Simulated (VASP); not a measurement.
# Mg2ZnS3 (P6/mmm) in VASP: notebook

Mg2ZnS3 is run at these levels: PBE; tasks: relaxation of cell and atoms.

Program: VASP 6.6.1. These are calculated values, not measurements. Logs are shortened: lines on timing, memory, paths and dates and some standing lists are left out, and cuts for length are marked.

### Step 1. The cell of the first run

It takes space group P6/mmm (No. 191, hexagonal). The conventional cell has a = 6.499 Å, b = 6.499 Å, c = 3.537 Å, α = 90.00°, β = 90.00°, γ = 120.00°. Mg (site symmetry -6m2) has 6 S at 2.58 Å within 3.4 Å. Within 4.6 Å of Zn (site symmetry 6/mmm) lie 2 Zn at 3.54 Å and 12 S at 3.70 Å and 6 Mg at 3.75 Å. S (site symmetry mmm) has 4 Mg at 2.58 Å and 4 S at 3.25 Å within 3.4 Å.

The cell was built from a structure type or drawn by symmetry, and may not be a known phase.

### Step 2. Relaxation of cell and atoms, PBE

Input file INCAR:

```
PREC     = Accurate       # precision mode
ENCUT    = 600            # plane-wave cutoff, eV
EDIFF    = 1E-7           # SCF threshold, eV
ISMEAR   = 0              # smearing method
SIGMA    = 0.1            # smearing width, eV
LREAL    = False          # projectors in reciprocal space
LASPH    = True           # aspherical terms in the spheres
NELM     = 120            # most SCF steps
ALGO     = Normal         # electronic algorithm
ISIF     = 3              # what is computed and relaxed
LWAVE    = False          # write WAVECAR
LCHARG   = False          # write CHGCAR
GGA      = PE             # functional
IBRION   = 2              # ionic algorithm
NSW      = 90             # ionic steps
EDIFFG   = -0.04          # ionic threshold
GGA_COMPAT= False        
NELMIN   = 4
```

Input file KPOINTS:

```
regular mesh
0
Gamma
  3 3 6
```

Input file POSCAR:

```
Mg2ZnS3
1.0
    6.4993871813      0.0000000000      0.0000000000
   -3.2496935907      5.6286344080      0.0000000000
    0.0000000000      0.0000000000      3.5371393186
Mg Zn S
2 1 3
Direct
    0.3333333333      0.6666666667      0.0000000000
    0.6666666667      0.3333333333      0.0000000000
    0.0000000000      0.0000000000      0.0000000000
    0.5000000000      0.0000000000      0.5000000000
    0.0000000000      0.5000000000      0.5000000000
    0.5000000000      0.5000000000      0.5000000000
```

Potentials or basis: VASP PAW PBE potentials, release 64 (Mg_sv, Zn, S).

Started as:

```sh
> cat potpaw_PBE.64/Mg_sv/POTCAR potpaw_PBE.64/Zn/POTCAR potpaw_PBE.64/S/POTCAR > POTCAR
> mpirun -np 1 vasp_std > vasp.out
```

OUTCAR:

```text
PREC = Accurate
   ENCUT = 600
   EDIFF = 1E-7
   ISMEAR = 0
   LREAL = False
   LASPH = True
   NELM = 120
   ISIF = 3
   GGA = PE
   IBRION = 2
   NSW = 90
   EDIFFG = -0.04
   NELMIN = 4

 ion  position               nearest neighbor table
   1  0.333  0.667  0.000-
   2  0.667  0.333  0.000-
   3  0.000  0.000  0.000-
   4  0.500  0.000  0.500-
   5  0.000  0.500  0.500-
   6  0.500  0.500  0.500-

  LATTYP: Found a hexagonal cell.
 ALAT       =     6.4993871813
 C/A-ratio  =     0.5442265894

  Lattice vectors:

 A1 = (   6.4993871813,   0.0000000000,   0.0000000000)
 A2 = (  -3.2496935907,   5.6286344080,   0.0000000000)
 A3 = (   0.0000000000,   0.0000000000,   3.5371393186)

Analysis of symmetry for initial positions (statically):
=====================================================================
 Subroutine PRICEL returns:
 Original cell was already a primitive cell.

 Routine SETGRP: Setting up the symmetry group for a
 hexagonal supercell.

 Subroutine GETGRP returns: Found 24 space group operations
 (whereof 24 operations were pure point group operations)
 out of a pool of 24 trial point group operations.

The static configuration has the point symmetry D_6h.

Analysis of symmetry for dynamics (positions and initial velocities):
=====================================================================
 Subroutine PRICEL returns:
 Original cell was already a primitive cell.

 Routine SETGRP: Setting up the symmetry group for a
 hexagonal supercell.

 Subroutine GETGRP returns: Found 24 space group operations
 (whereof 24 operations were pure point group operations)
 out of a pool of 24 trial point group operations.

The dynamic configuration has the point symmetry D_6h.

 Subroutine INISYM returns: Found 24 space group operations
 (whereof 24 operations are pure point group operations),
 and found     1 'primitive' translations

----------------------------------------------------------------------------------------

                                     Primitive cell

  volume of cell :     129.3980

  direct lattice vectors                    reciprocal lattice vectors
     6.499387181  0.000000000  0.000000000     0.153860660  0.088831493  0.000000000
    -3.249693591  5.628634408  0.000000000     0.000000000  0.177662987  0.000000000
     0.000000000  0.000000000  3.537139319     0.000000000  0.000000000  0.282714338

  length of vectors
     6.499387181  6.499387181  3.537139319     0.177662987  0.177662987  0.282714338

  position of ions in fractional coordinates (direct lattice)
     0.333333333  0.666666667  0.000000000
     0.666666667  0.333333333  0.000000000
     0.000000000  0.000000000  0.000000000
     0.500000000  0.000000000  0.500000000
     0.000000000  0.500000000  0.500000000
     0.500000000  0.500000000  0.500000000

  ion indices of the primitive-cell ions
   primitive index   ion index
                 1           1
                 2           2
                 3           3
                 4           4
                 5           5
                 6           6

----------------------------------------------------------------------------------------

 KPOINTS: regular mesh

Automatic generation of k-mesh.
 Grid dimensions read from file:
 generate k-points for:    3    3    6

 Generating k-lattice:

  Cartesian coordinates                     Fractional coordinates (reciprocal lattice)
     0.051286887  0.029610498  0.000000000     0.333333333  0.000000000  0.000000000
     0.000000000  0.059220996  0.000000000     0.000000000  0.333333333  0.000000000
     0.000000000  0.000000000  0.047119056     0.000000000  0.000000000  0.166666667

  Length of vectors
     0.059220996  0.059220996  0.047119056

  Shift w.r.t. Gamma in fractional coordinates (k-lattice)
     0.000000000  0.000000000  0.000000000

 Subroutine IBZKPT returns following result:
 ===========================================

 Found     12 irreducible k-points:

 Following reciprocal coordinates:
            Coordinates               Weight
  0.000000  0.000000  0.000000      1.000000
  0.333333  0.000000  0.000000      6.000000
  0.333333  0.333333  0.000000      2.000000
  0.000000  0.000000  0.166667      2.000000
  0.333333  0.000000  0.166667     12.000000
  0.333333  0.333333  0.166667      4.000000
  0.000000  0.000000  0.333333      2.000000
  0.333333  0.000000  0.333333     12.000000
  0.333333  0.333333  0.333333      4.000000
  0.000000  0.000000  0.500000      1.000000
  0.333333  0.000000  0.500000      6.000000
  0.333333  0.333333  0.500000      2.000000
   k-points           NKPTS =     12   k-points in BZ     NKDIM =     12   number of bands    NBANDS=     30
   number of dos      NEDOS =    301   number of ions     NIONS =      6
   total plane-waves  NPLWV =  81648
   dimension x,y,z NGX =    54 NGY =   54 NGZ =   28
   dimension x,y,z NGXF=   108 NGYF=  108 NGZF=   56
   ions per type =               2   1   3
   NGX,Y,Z   is equivalent  to a cutoff of  13.81, 13.81, 13.16 a.u.
   NGXF,Y,Z  is equivalent  to a cutoff of  27.63, 27.63, 26.32 a.u.
 SYSTEM =  unknown system
   PREC   = accura    normal or accurate (medium, high low for compatibility)
   ISTART =      0    job   : 0-new  1-cont  2-samecut
   ICHARG =      2    charge: 1-file 2-atom 10-const
   ISPIN  =      1    spin polarized calculation?
   LNONCOLLINEAR =      F non collinear calculations
   LSORBIT =      F    spin-orbit coupling
   LASPH  =      T    aspherical Exc in radial PAW
   ENCUT  =  600.0 eV  44.10 Ry    6.64 a.u.  12.98 12.98  7.06*2*pi/ulx,y,z
   NELM   =    120;   NELMIN=  4; NELMDL= -5     # of ELM steps
   EDIFF  = 0.1E-06   stopping-criterion for ELM
   LREAL  =      F    real-space projection
   EDIFFG = -.4E-01   stopping-criterion for IOM
   NSW    =     90    number of steps for IOM
   IBRION =      2    ionic relax: 0-MD 1-quasi-New 2-CG
   NFREE  =      1    steps in history (QN), initial steepest desc. (CG)
   ISIF   =      3    stress and relaxation
   ISYM   =      2    0-nonsym 1-usesym 2-fastsym
   POTIM  = 0.5000    time-step for ionic-motion
   TEBEG  =    0.0;   TEEND  =   0.0 temperature during run
   PSTRESS=    0.0 pullay stress
   NELECT =      50.0000    total number of electrons
   NUPDOWN=      -1.0000    fix difference up-down
   EMIN   =  10.00;   EMAX   =-10.00  energy-range for DOS
   EFERMI =   0.00;   METHOD = LEGACY
   ISMEAR =     0;   SIGMA  =   0.10  broadening in eV -4-tet -1-fermi 0-gaus
   EFERMI_NEDOS =   21; number of points for ismear=-14 and -15
   IALGO  =     38    algorithm
   IMIX   =      4    mixing-type and parameters
     AMIX     =   0.40;   BMIX     =  1.00
     AMIX_MAG =   1.60;   BMIX_MAG =  1.00
  volume/ion in A,a.u.               =      21.57       145.54
  Fermi-wavevector in a.u.,A,eV,Ry     =   1.192401  2.253311 19.345034  1.421820
  Thomas-Fermi vector in A             =   2.328440
   LORBIT       =      0    0 simple, 1 ext, 2 COOP (PROOUT), +10 PAW based schemes
   GGA     = PE    functional components
   LHFCALC =     F    Hartree Fock is set to
   AEXX    =    0.0000 exact exchange contribution
   IVDW    =     0    specifies the selected vdW correction
   LEPSILON=     F    determine dielectric tensor
   LRPA    =     F    only Hartree local field effects (RPA)
 conjugate gradient relaxation of ions
 non-spin polarized calculation
 Gauss-broadening in eV      SIGMA  =   0.10
  energy-cutoff  :      600.00
  volume of cell :      129.40
 maximum number of plane-waves:      4335
 NGX is ok and might be reduce to    54
   NGX = 25   NGY = 25   NGZ = 15

--------------------------------------- Ionic step        1  -------------------------------------------

 number of electron      50.0000016 magnetization

 Free energy of the ion-electron system (eV)
  ---------------------------------------------------
  ext. energy  EPLUGINS =         0.00000000
  ---------------------------------------------------
  free energy    TOTEN  =       -18.97667524 eV

  energy without entropy =      -18.94396598  energy(sigma->0) =      -18.96032061

------------------------ aborting loop because EDIFF is reached ----------------------------------------

  FORCE on cell =-STRESS in cart. coord.  units (eV):
  Direction    XX          YY          ZZ          XY          YZ          ZX
  --------------------------------------------------------------------------------------
  -------------------------------------------------------------------------------------
  Total       -0.6852127     -0.6852127      0.4241262      0.0000000      0.0000000      0.0000000
  in kB       -8.4841504     -8.4841504      5.2514353      0.0000000      0.0000000      0.0000000
  external PRESSURE =      -3.9056218 kB  Pullay stress =       0.0000000 kB

 VOLUME and BASIS-vectors are now :
 -----------------------------------------------------------------------------
  energy-cutoff  :      600.00
  volume of cell :      129.40
      direct lattice vectors                 reciprocal lattice vectors
     6.499387181  0.000000000  0.000000000     0.153860660  0.088831493  0.000000000
    -3.249693591  5.628634408  0.000000000     0.000000000  0.177662987  0.000000000
     0.000000000  0.000000000  3.537139319     0.000000000  0.000000000  0.282714338
[... 81 lines left out ...]
 POSITION                                       TOTAL-FORCE (eV/Angst)
 -----------------------------------------------------------------------------------
     -0.00000      3.68863      3.57436         0.000000      0.000000      0.000000
      3.19445      1.84432      0.00000        -0.000000     -0.000000      0.000000
     -3.19445      5.53295      0.00000        -0.000000      0.000000      0.000000
     -0.00000      5.53295      1.78718        -0.000000      0.000000      0.000000
     -1.59723      2.76648      1.78718        -0.000000      0.000000      0.000000
      1.59723      2.76648      1.78718        -0.000000      0.000000      0.000000
 -----------------------------------------------------------------------------------
    total drift:                               -0.000000      0.000000     -0.000000

  FREE ENERGIE OF THE ION-ELECTRON SYSTEM (eV)
  ---------------------------------------------------
  free  energy   TOTEN  =       -18.9908161644 eV

  energy  without entropy=      -18.9637719893  energy(sigma->0) =      -18.97729408

--------------------------------------- Ionic step        4  -------------------------------------------

 number of electron      50.0000051 magnetization

 Free energy of the ion-electron system (eV)
  ---------------------------------------------------
  ext. energy  EPLUGINS =         0.00000000
  ---------------------------------------------------
  free energy    TOTEN  =       -18.99200265 eV

  energy without entropy =      -18.96636109  energy(sigma->0) =      -18.97918187

 E-fermi :   2.4667     XC(G=0):  -9.2321

 val. band max:        2.4649958584   @ k =   0.0000   0.0000   0.1667
 cond. band min:       2.4726823490   @ k =   0.3333   0.0000   0.0000
 fundamental gap:      0.0076864906
 Fermi energy:         2.4667054045

 k-point     1 :       0.0000    0.0000    0.0000
  band No.  band energies     occupation
      1     -72.9945      2.00000
      2     -72.9944      2.00000
      3     -39.7728      2.00000
      4     -39.7728      2.00000
      5     -39.7704      2.00000
      6     -39.7704      2.00000
[... 407 lines left out ...]
 POSITION                                       TOTAL-FORCE (eV/Angst)
 -----------------------------------------------------------------------------------
     -0.00000      3.68802      0.00000         0.000000     -0.000000      0.000000
      3.19392      1.84401      0.00000        -0.000000      0.000000     -0.000000
      0.00000      0.00000      3.59732         0.000000      0.000000      0.000000
      3.19392      0.00000      1.79866         0.000000     -0.000000      0.000000
     -1.59696      2.76601      1.79866         0.000000      0.000000      0.000000
      1.59696      2.76601      1.79866         0.000000      0.000000      0.000000
 -----------------------------------------------------------------------------------
    total drift:                               -0.000000      0.000000     -0.000000

  FREE ENERGIE OF THE ION-ELECTRON SYSTEM (eV)
  ---------------------------------------------------
  free  energy   TOTEN  =       -18.9920026542 eV

  energy  without entropy=      -18.9663610870  energy(sigma->0) =      -18.97918187

 reached required accuracy - stopping structural energy minimisation
```

Wall time 11 min (1 thread of AMD EPYC, shared host); peak memory 0.27 GiB.

Results:

```yaml
Free_energy: -18.9920 eV
Relaxed_volume: 21.19 Å³/atom
Relaxed_cell: a = 6.388 Å, b = 6.388 Å, c = 3.597 Å, α = 90.00°, β = 90.00°, γ = 120.00°
Space_group_after_relaxing_to_0.1_Å: P6/mmm (No. 191)
Energy_gained_by_relaxing: 2.6 meV/atom
Ionic_steps: 4
Pressure_after_relaxing: -0.1 GPa
Band_gap_on_the_k_mesh: zero (bands 25 and 26 overlap by 0.75 eV)
```

The path:
| step | energy change (eV) | largest force (eV/Å) | pressure (GPa) | volume (Å³) |
| --- | --- | --- | --- | --- |
| 1 | 0.0000 | 0.0000 | -0.39 | 129.40 |
| 2 | -0.0075 | 0.0000 | -0.17 | 128.41 |
| 3 | -0.0141 | 0.0000 | 0.31 | 126.35 |
| 4 | -0.0153 | 0.0000 | -0.10 | 127.12 |

Final structure:
```xyz
6
Lattice="6.3878 0.0000 0.0000 -3.1939 5.5320 0.0000 0.0000 0.0000 3.5973" Properties=species:S:1:pos:R:3 pbc="T T T"
Mg    0.0000    3.6880    0.0000
Mg    3.1939    1.8440    0.0000
Zn    0.0000    0.0000    3.5973
S     3.1939    0.0000    1.7987
S    -1.5970    2.7660    1.7987
S     1.5970    2.7660    1.7987
```

Caveat: the k points lie up to 0.38 Å⁻¹ apart in the final cell, too coarse for converged energies and pressures of a metal; the cutoff is under 1.25 times the usual one of these potentials, so pressure, stress and relaxed cells hold a basis-set (Pulay) error; semilocal functionals underestimate gaps, so a narrow gap can read as zero.

### Step 3. Relaxation of cell and atoms, PBE

This run uses another cell than the first one, of 18.87 Å³/atom.

Input file INCAR:

```
SYSTEM = Mg2ZnS3
PREC = Accurate
ENCUT = 600
EDIFF = 1E-7
ISMEAR = 0
SIGMA = 0.1
LREAL = .False.
LASPH = .True.
NELM = 60
ALGO = Normal
ISIF = 3
LWAVE = .False.
LCHARG = .False.
GGA = PE
IBRION = 2
NSW = 90
EDIFFG = -0.04
```

Input file KPOINTS:

```
Automatic mesh
0
Gamma
  6 6 4
  0 0 0
```

Input file POSCAR:

```
Mg2ZnS3
1.0
    5.6751407300      0.0000000000      0.0000000000
   -2.8375703700      4.9148160500      0.0000000000
    0.0000000000      0.0000000000      4.0591275200
Mg Zn S
2 1 3
Direct
    0.3333333300      0.6666666700      0.0000000000
    0.6666666700      0.3333333300      0.0000000000
    0.0000000000      0.0000000000      0.0000000000
    0.5000000000      0.0000000000      0.5000000000
    0.0000000000      0.5000000000      0.5000000000
    0.5000000000      0.5000000000      0.5000000000
```

Potentials or basis: VASP PAW PBE potentials, release 64 (Mg, Zn, S).

Started as:

```sh
> cat potpaw_PBE.64/Mg/POTCAR potpaw_PBE.64/Zn/POTCAR potpaw_PBE.64/S/POTCAR > POTCAR
> mpirun -np 1 vasp_std > vasp.out
```

Wall time 3 min (1 thread of Intel Xeon 6975P-C (Granite Rapids), shared host); peak memory 0.31 GiB.

Results (log left out):

```
Free energy                           : -18.7445 eV
Relaxed volume                        : 21.59 Å³/atom
Relaxed cell                          : a = 6.508 Å, b = 6.508 Å, c = 3.532 Å, α = 90.00°, β = 90.00°, γ = 120.00°
Space group after relaxing (to 0.1 Å) : P6/mmm (No. 191)
Energy gained by relaxing             : 198.9 meV/atom
Ionic steps                           : 9
Pressure after relaxing               : -0.2 GPa
Band gap on the k mesh                : zero (bands 17 and 18 overlap by 0.78 eV)
```

Stress tensor (GPa, compression positive):
```
-0.19  0.00  0.00
 0.00 -0.19  0.00
 0.00  0.00 -0.08
```

The path:
| step | energy change (eV) | largest force (eV/Å) | pressure (GPa) | volume (Å³) |
| --- | --- | --- | --- | --- |
| 1 | 0.0000 | 0.0000 | 3.91 | 113.22 |
| 2 | -0.5339 | 0.0000 | 0.91 | 120.74 |
| 3 | -0.9160 | 0.0000 | -1.65 | 129.99 |
| 4 | -0.8943 | 0.0000 | -4.46 | 147.93 |
| 5 | -1.0369 | 0.0000 | -3.23 | 137.95 |
| 6 | -1.1596 | 0.0000 | 0.13 | 130.41 |
| 7 | -1.1775 | 0.0000 | -0.80 | 132.21 |
| 8 | -1.1782 | 0.0000 | -1.02 | 132.64 |
| 9 | -1.1936 | 0.0000 | -0.15 | 129.55 |

Final structure:
```xyz
6
Lattice="6.5079 0.0000 0.0000 -3.2539 5.6360 0.0000 0.0000 0.0000 3.5320" Properties=species:S:1:pos:R:3 pbc="T T T"
Mg    0.0000    3.7573    0.0000
Mg    3.2539    1.8787    0.0000
Zn    6.5079    0.0000    3.5320
S     3.2539    0.0000    1.7660
S     4.8809    2.8180    1.7660
S     1.6270    2.8180    1.7660
```

Levels at points of the mesh, in eV from the Fermi level:
```tsv
k point	band 14	band 15	band 16	band 17	band 18	band 19	band 20	band 21
(0.00, 0.00, 0.00)	-0.40	-0.40	-0.03	-0.03	0.15	3.52	5.54	5.60
(0.50, 0.00, 0.00)	-1.11	-0.80	-0.41	-0.08	0.09	2.70	4.63	5.14
(0.00, 0.00, 0.50)	-2.41	0.25	0.42	0.42	0.54	1.74	2.24	2.62
(0.50, 0.00, 0.50)	-1.78	-1.30	-1.12	-0.40	0.47	3.21	3.39	3.77
```

Caveat: the k points lie up to 0.44 Å⁻¹ apart in the final cell, too coarse for converged energies and pressures of a metal; semilocal functionals underestimate gaps, so a narrow gap can read as zero.

The «fundamental gap» in VASP's log is the distance between the sampled levels on either side of the Fermi energy, which even a metal has on a finite mesh.

Follow-up:

There is a fault in the input of one of the VASP runs behind these results (Mg2ZnS3, PBE, 3×3×6 mesh, Mg_sv). ENCUT = 600 eV leaves little margin over the default cutoff (ENMAX) of the Mg_sv potential. An incomplete basis shows most in the stress, where it acts as a false pressure (Pulay stress), and so also in a relaxed cell. The usual choice for stresses is about 1.3 times the largest ENMAX.

The run was repeated with this line in the INCAR, and nothing else changed:

```
ENCUT = 650
```

|  | first run | second run |
| --- | --- | --- |
| relaxed volume per atom (Å³) | 21.19 | 21.13 |
| relaxed length of the first cell vector (Å) | 6.388 | 6.380 |
| relaxed length of the third cell vector (Å) | 3.597 | 3.596 |

Here the values hardly move, which could only be known by checking.

Both runs used VASP 6.6.1, the later one in a build with local bug fixes that don't change this comparison. The second took 171 s on one core of an Intel Xeon Platinum 8375C, on a shared host.
